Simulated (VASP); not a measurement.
# CaB6 with LDA: from relaxation to properties, part 4 of 5

Aim: relax CaB6 with LDA, compute its properties on that cell and hold them against experiment. Left out of this account: 1 further run (relaxation: it shows nothing beyond the runs told). The start is a cell from a database of measured crystal structures.

VASP 6.6.1, plane waves and PAW; the level of theory is named at each step.

So far. Step 5 (Bands along the symmetry lines (LDA)): There is no gap at this level; the bands overlap by 0.06 eV. Step 6 (Density of states (LDA)): The finer mesh and the other smearing move the Fermi level by +0.01 eV from the 6×6×6 run, a small shift, which tests the Fermi level alone. Of the states within 0.3 eV of the Fermi level, the largest shares in the PAW spheres are B p 40 % and Ca d 11 %. The rest lies in smaller channels or between the spheres. The relaxed cell has a = 4.091 Å (conventional setting).

The database entry behind the starting cell differs from later determinations by our own check (0.1 to 0.3 % short, old inner coordinate), so it need not match the best structure at ambient conditions.

## 8. A semilocal run for the hybrid's start

Level of this step: LDA; plane waves and PAW (Ca_sv, B) (VASP).

A hybrid converges badly from random orbitals, so a cheap semilocal run writes a WAVECAR on the same mesh first.

INCAR reads:

```
SYSTEM = CaB6
PREC = Accurate
ENCUT = 420
EDIFF = 1E-05
NELM = 100
ISMEAR = 0
SIGMA = 0.05
LREAL = .FALSE.
ALGO = Normal
GGA = CA
NBANDS = 21
LORBIT = 11
LWAVE = .TRUE.
LCHARG = .FALSE.
KPAR = 4
```

POSCAR reads:

```
CaB6
1.0
    4.0910561408      0.0000000000      0.0000000000
    0.0000000000      4.0910561408      0.0000000000
    0.0000000000      0.0000000000      4.0910561408
Ca B
1 6
Direct
    0.5000000000      0.5000000000      0.5000000000
    0.0000000000      0.0000000000      0.2984484080
    0.0000000000      0.0000000000      0.7015515920
    0.2984484080      0.0000000000      0.0000000000
    0.7015515920      0.0000000000      0.0000000000
    0.0000000000      0.2984484080      0.0000000000
    0.0000000000      0.7015515920      0.0000000000
```

KPOINTS reads:

```
Automatic mesh
0
Gamma
4 4 4
0 0 0
```

The projector-augmented-wave data sets are Ca_sv and B (LDA family, release 64).

Started as:

```sh
$ mpirun -np 4 vasp_std
```

The program printed:

```text
[... set-up lines as in an earlier step ...]
 entering main loop
       N       E                     dE             d eps       ncg     rms          rms(c)
DAV:   1     0.118607831091E+03    0.11861E+03   -0.11693E+04   420   0.105E+03
DAV:   2    -0.488977022240E+02   -0.16751E+03   -0.16122E+03   526   0.276E+02
DAV:   3    -0.558284733219E+02   -0.69308E+01   -0.69086E+01   723   0.503E+01
DAV:   4    -0.559534882282E+02   -0.12501E+00   -0.12483E+00   587   0.546E+00
DAV:   5    -0.559575683202E+02   -0.40801E-02   -0.40797E-02   625   0.704E-01    0.102E+01
DAV:   6    -0.506873717880E+02    0.52702E+01   -0.72465E+00   544   0.146E+01    0.496E+00
DAV:   7    -0.498488515370E+02    0.83852E+00   -0.58778E+00   596   0.104E+01    0.140E+00
DAV:   8    -0.498683049802E+02   -0.19453E-01   -0.12138E+00   544   0.632E+00    0.105E+00
DAV:   9    -0.498102211746E+02    0.58084E-01   -0.13739E-01   551   0.200E+00    0.228E-01
DAV:  10    -0.498079589061E+02    0.22623E-02   -0.26974E-02   617   0.822E-01    0.108E-01
DAV:  11    -0.498080736811E+02   -0.11478E-03   -0.19713E-03   530   0.263E-01    0.500E-02
DAV:  12    -0.498080944845E+02   -0.20803E-04   -0.93346E-05   636   0.507E-02    0.309E-02
DAV:  13    -0.498080635951E+02    0.30889E-04   -0.83494E-05   572   0.519E-02    0.605E-03
DAV:  14    -0.498080627027E+02    0.89243E-06   -0.13130E-05   413   0.200E-02
   1 F= -.49808063E+02 E0= -.49808051E+02  d E =-.233878E-04
 writing wavefunctions
```

Run time: 3.4 s. Hardware: 4 MPI ranks of Intel Xeon Platinum 8488C (Sapphire Rapids), shared host; peak memory 0.53 GiB; 10 s of CPU time.

Parts of OUTCAR (step 8):

```text
   k-points           NKPTS =     10   k-points in BZ     NKDIM =     10   number of bands    NBANDS=     21

   NELECT =      28.0000    total number of electrons

 E-fermi :   4.8128

 k-point     1 :       0.0000    0.0000    0.0000
  band No.  band energies     occupation
    ...
     10      -0.3592      2.00000
     11      -0.3592      2.00000
     12       4.5066      2.00000
     13       4.5066      2.00000
     14       4.5066      2.00000
     15       7.7272      0.00000
     16       7.7272      0.00000
     17       7.7272      0.00000
     18       8.2435      0.00000
     19       8.2435      0.00000
    ...

  Total       -0.0817779     -0.0817779     -0.0817779      0.0000000     -0.0000000     -0.0000000
  in kB       -1.9135507     -1.9135507     -1.9135507      0.0000000     -0.0000000     -0.0000000
  external PRESSURE =      -1.9135507 kB  Pullay stress =       0.0000000 kB

 POSITION                                       TOTAL-FORCE (eV/Angst)
 -----------------------------------------------------------------------------------
      2.04553      2.04553      2.04553         0.000000      0.000000      0.000000
      0.00000      0.00000      1.22097        -0.000000      0.000000      0.119794
      0.00000      0.00000      2.87009         0.000000      0.000000     -0.119794
      1.22097      0.00000      0.00000         0.119794     -0.000000     -0.000000
      2.87009      0.00000      0.00000        -0.119794      0.000000     -0.000000
      0.00000      1.22097      0.00000         0.000000      0.119794      0.000000
      0.00000      2.87009      0.00000        -0.000000     -0.119794      0.000000
 -----------------------------------------------------------------------------------
    total drift:                                0.000000      0.000000      0.000000

  FREE ENERGIE OF THE ION-ELECTRON SYSTEM (eV)
  ---------------------------------------------------
  free  energy   TOTEN  =       -49.8080627027 eV

  energy  without entropy=      -49.8080393148  energy(sigma->0) =      -49.80805101

[... 6 parts as in an earlier step ...]

[... 10 further parts left out ...]
```

This step gave:

```yaml
bands: 21
irreducible_k_points: 10
free_energy_toten: -49.81 eV
fermi_energy: 4.813 eV
pressure: -0.1914 GPa
```

Force by atom:

```csv
atom,x (eV/Å),y (eV/Å),z (eV/Å),size
Ca1,0.000,0.000,0.000,0.000
B2,0.000,0.000,0.120,0.120
B3,0.000,0.000,-0.120,0.120
B4,0.120,0.000,0.000,0.120
B5,-0.120,0.000,0.000,0.120
B6,0.000,0.120,0.000,0.120
B7,0.000,-0.120,0.000,0.120
```

The run ends at a pressure of -0.19 GPa, with forces up to 0.12 eV/Å.

## 9. Band structure (HSE06)

This step: HSE06; plane waves and PAW (Ca_sv, B) (VASP 6.6.1).

HSE06 mixes in a quarter of exact exchange at short range, at far higher cost; in semiconductors this cures much of the gap error, while metals seldom gain.

INCAR reads:

```
SYSTEM = CaB6
PREC = Accurate
ENCUT = 420
EDIFF = 1E-06
NELM = 100
ISMEAR = 0
SIGMA = 0.05
LREAL = .FALSE.
ALGO = Normal
LHFCALC = .TRUE.
AEXX = 0.25
GGA = PE
HFSCREEN = 0.2
LASPH = .TRUE.
NBANDS = 21
PRECFOCK = Fast
LORBIT = 11
LWAVE = .FALSE.
LCHARG = .FALSE.
KPAR = 4
```

POSCAR is that of step 8.

KPOINTS is that of step 8.

KPOINTS_OPT reads:

```
Line mode
6
Line-mode
Reciprocal
  0.00000000   0.00000000   0.00000000 GAMMA
  0.00000000   0.50000000   0.00000000 X

  0.00000000   0.50000000   0.00000000 X
  0.50000000   0.50000000   0.00000000 M

  0.50000000   0.50000000   0.00000000 M
  0.00000000   0.00000000   0.00000000 GAMMA

  0.00000000   0.00000000   0.00000000 GAMMA
  0.50000000   0.50000000   0.50000000 R

  0.50000000   0.50000000   0.50000000 R
  0.00000000   0.50000000   0.00000000 X

  0.50000000   0.50000000   0.00000000 M
  0.50000000   0.50000000   0.50000000 R
```

The run starts from files that an earlier step left in the folder.

Started as:

```sh
$ mpirun -np 4 vasp_std
```

The program printed:

```text
[banner, memory and clock lines left out]
running    4 mpi-ranks, on    1 nodes
 distrk:  each k-point on    1 cores,    4 groups
 distr:  one band on    1 cores,    1 groups

 POSCAR found type information on POSCAR CaB
 POSCAR found :  2 types and       7 ions
|                                                                             |
|               ----> ADVICE to this user running VASP <----                  |
|                                                                             |
|     You enforced a specific xc type in the INCAR file but a different       |
|     [... a line on the potential file left out ...]
|     I HOPE YOU KNOW WHAT YOU ARE DOING!                                     |
|                                                                             |

 LDA part: xc-table for (Slater+PW92), standard interpolation
 found WAVECAR, reading the header
 POSCAR, INCAR and KPOINTS ok, starting setup
 FFT: planning ... GRIDC
 FFT: planning ... GRID_SOFT
 FFT: planning ... GRID
 reading WAVECAR
 the WAVECAR file was read successfully
 initial charge from wavefunction
 entering main loop
       N       E                     dE             d eps       ncg     rms          rms(c)
DAV:   1    -0.497825779601E+02   -0.49783E+02   -0.18882E+00   489   0.112E+01    0.972E-01
DAV:   2    -0.497958116251E+02   -0.13234E-01   -0.61783E-02   521   0.180E+00    0.653E-01
DAV:   3    -0.497891652824E+02    0.66463E-02   -0.69767E-03   544   0.491E-01    0.390E-01
DAV:   4    -0.497873726892E+02    0.17926E-02   -0.18288E-03   494   0.234E-01    0.232E-01
DAV:   5    -0.497868226120E+02    0.55008E-03   -0.39473E-04   513   0.124E-01    0.137E-01
DAV:   6    -0.497866353479E+02    0.18726E-03   -0.99985E-05   510   0.711E-02    0.804E-02
DAV:   7    -0.497865754991E+02    0.59849E-04   -0.31267E-05   550   0.413E-02    0.470E-02
DAV:   8    -0.497865567389E+02    0.18760E-04   -0.94430E-06   547   0.237E-02    0.276E-02
DAV:   9    -0.497865515073E+02    0.52316E-05   -0.31462E-06   507   0.141E-02    0.163E-02
DAV:  10    -0.497865502537E+02    0.12536E-05   -0.11708E-06   448   0.885E-03    0.966E-03
DAV:  11    -0.497865501239E+02    0.12979E-06   -0.49343E-07   380   0.575E-03
   1 F= -.49786550E+02 E0= -.49786550E+02  d E =-.175490E-06
 Start KPOINTS_OPT (optional k-point list driver)
k-point batch [1-10\36]
       N       E                     dE             ncg
DAV:   1    -0.236827131513E+03   -0.40523E+04      420
DAV:   2    -0.204036275558E+04   -0.18035E+04      468
DAV:   3    -0.219619663884E+04   -0.15583E+03      681
DAV:   4    -0.220430899974E+04   -0.81124E+01      559
DAV:   5    -0.220451924543E+04   -0.21025E+00      634
DAV:   6    -0.220452438391E+04   -0.51385E-02      544
DAV:   7    -0.220452449150E+04   -0.10759E-03      608
DAV:   8    -0.220452449493E+04   -0.34267E-05      480
DAV:   9    -0.220452449505E+04   -0.12623E-06      419
[...]
k-point batch [31-36\36]
       N       E                     dE             ncg
DAV:   1     0.271331496404E+04   -0.53487E+04      252
DAV:   2     0.158953420991E+04   -0.11238E+04      298
DAV:   3     0.149510951277E+04   -0.94425E+02      416
DAV:   4     0.149113976304E+04   -0.39697E+01      366
DAV:   5     0.149100729898E+04   -0.13246E+00      388
DAV:   6     0.149100463854E+04   -0.26604E-02      332
DAV:   7     0.149100456283E+04   -0.75710E-04      409
DAV:   8     0.149100455999E+04   -0.28391E-05      313
DAV:   9     0.149100455996E+04   -0.26772E-07      265
```

Elapsed: 4.6 min, on 4 MPI ranks; peak memory 1.1 GiB.

Parts of OUTCAR (step 9):

```text
   k-points           NKPTS =     10   k-points in BZ     NKDIM =     64   number of bands    NBANDS=     21

   NELECT =      28.0000    total number of electrons

  exchange ACFDT corr.  =         0.00000000  see jH, gK, PRB 81, 115126

 E-fermi :   5.0751

 k-point     1 :       0.0000    0.0000    0.0000
  band No.  band energies     occupation
    ...
     10      -1.3556      2.00000
     11      -1.3556      2.00000
     12       4.4947      2.00000
     13       4.4947      2.00000
     14       4.4947      2.00000
     15       8.4622      0.00000
     16       8.4622      0.00000
     17       8.4622      0.00000
     18       9.3781      0.00000
     19       9.3781      0.00000
    ...

 POSITION                                       TOTAL-FORCE (eV/Angst)
 -----------------------------------------------------------------------------------
      2.04553      2.04553      2.04553         0.000000     -0.000000     -0.000000
      0.00000      0.00000      1.22097         0.000000     -0.000000     -0.192247
      0.00000      0.00000      2.87009         0.000000     -0.000000      0.192247
      1.22097      0.00000      0.00000        -0.192247     -0.000000     -0.000000
      2.87009      0.00000      0.00000         0.192247     -0.000000      0.000000
      0.00000      1.22097      0.00000         0.000000     -0.192247      0.000000
      0.00000      2.87009      0.00000         0.000000      0.192247     -0.000000
 -----------------------------------------------------------------------------------
    total drift:                               -0.000000     -0.000000     -0.000000

  FREE ENERGIE OF THE ION-ELECTRON SYSTEM (eV)
  ---------------------------------------------------
  free  energy   TOTEN  =       -49.7865501239 eV

  energy  without entropy=      -49.7865499484  energy(sigma->0) =      -49.78655004

[... 7 parts as in an earlier step ...]

[... 9 further parts left out ...]
```

The PAW data sets were made with LDA, a small mismatch for this functional.

This step gave:

```yaml
scf_cycles: 11
free_energy_toten: -49.79 eV
fermi_energy: 5.075 eV
metallic: no
least_gap_on_mesh_and_path: 0.3100 eV
least_direct_gap_on_mesh_and_path: 0.3100 eV
valence_top_at_k: 0, 0.5, 0
least_direct_gap_at_k: 0, 0.5, 0
```

Electronic bands along the path, in eV, zero at the valence-band top; v1 is the highest filled band, c1 the lowest empty one:

```csv
point,v4,v3,v2,v1,c1,c2,c3,c4
Γ,-6.28,-0.43,-0.43,-0.43,3.54,3.54,3.54,4.46
0.40 of the way,-4.57,-1.45,-1.45,-0.29,1.81,4.42,4.42,4.75
X,-2.81,-2.81,-2.28,0.00,0.31,4.17,4.17,4.79
0.40 of the way,-4.10,-2.94,-2.11,-1.30,1.49,4.00,5.49,5.57
M,-3.16,-3.16,-1.93,-1.93,3.77,3.77,5.34,5.62
0.40 of the way,-3.35,-3.06,-2.52,-1.83,2.84,3.01,5.39,5.47
Γ,-6.28,-0.43,-0.43,-0.43,3.54,3.54,3.54,4.46
0.40 of the way,-4.13,-2.69,-2.69,-1.92,3.81,3.81,4.57,5.35
R,-5.09,-1.47,-1.47,-1.47,5.04,6.26,6.26,6.33
0.60 of the way,-4.00,-3.81,-2.18,-1.87,2.66,4.75,5.19,5.92
X,-2.81,-2.81,-2.28,0.00,0.31,4.17,4.17,4.79
jump to M,-3.16,-3.16,-1.93,-1.93,3.77,3.77,5.34,5.62
0.40 of the way,-4.00,-3.97,-1.66,-1.66,4.91,4.91,5.60,5.72
R,-5.09,-1.47,-1.47,-1.47,5.04,6.26,6.26,6.33
```

Of the projections kept (Ca, B), the largest for each band there; the rest of the weight can lie on other orbitals:

```csv
point,v4,v3,v2,v1,c1,c2,c3,c4
Γ,B 0.97,B 0.92,B 0.92,B 0.92,B 1.00,B 1.00,B 1.00,Ca 0.82
X,B 0.98,B 0.98,B 0.99,B 1.00,B 0.55,Ca 0.53,Ca 0.53,B 0.56
M,B 0.91,B 0.91,B 1.00,B 1.00,B 0.92,B 0.92,Ca 0.94,Ca 0.76
Γ,B 0.97,B 0.92,B 0.92,B 0.92,B 1.00,B 1.00,B 1.00,Ca 0.82
R,B 0.94,B 1.00,B 1.00,B 1.00,Ca 1.00,Ca 1.00,Ca 1.00,Ca 0.91
X,B 0.98,B 0.98,B 0.99,B 1.00,B 0.55,Ca 0.53,Ca 0.53,B 0.56
```

Force by atom:

```csv
atom,x (eV/Å),y (eV/Å),z (eV/Å),size
Ca1,0.000,0.000,0.000,0.000
B2,0.000,0.000,-0.192,0.192
B3,0.000,0.000,0.192,0.192
B4,-0.192,0.000,0.000,0.192
B5,0.192,0.000,0.000,0.192
B6,0.000,-0.192,0.000,0.192
B7,0.000,0.192,0.000,0.192
```

The gap is 0.31 eV, direct at X.

(Continued in part 5 of 5.)

[Lines on the potential files, build, host, timing and source positions are cut from VASP's logs without a mark.]

[Logs are printed without paths, hosts, clocks, repeated set-up lines and the standing remarks that a program may print on its own settings, such as how far it seeks lower states.]

[Hosts, paths, dates, database ids (printed as entryN), source tags and the programs' standing remarks are cut or masked in the printed files.]

[In band tables of VASP the shares of atoms and orbitals are scaled to a sum of 1 inside the atoms' spheres.]
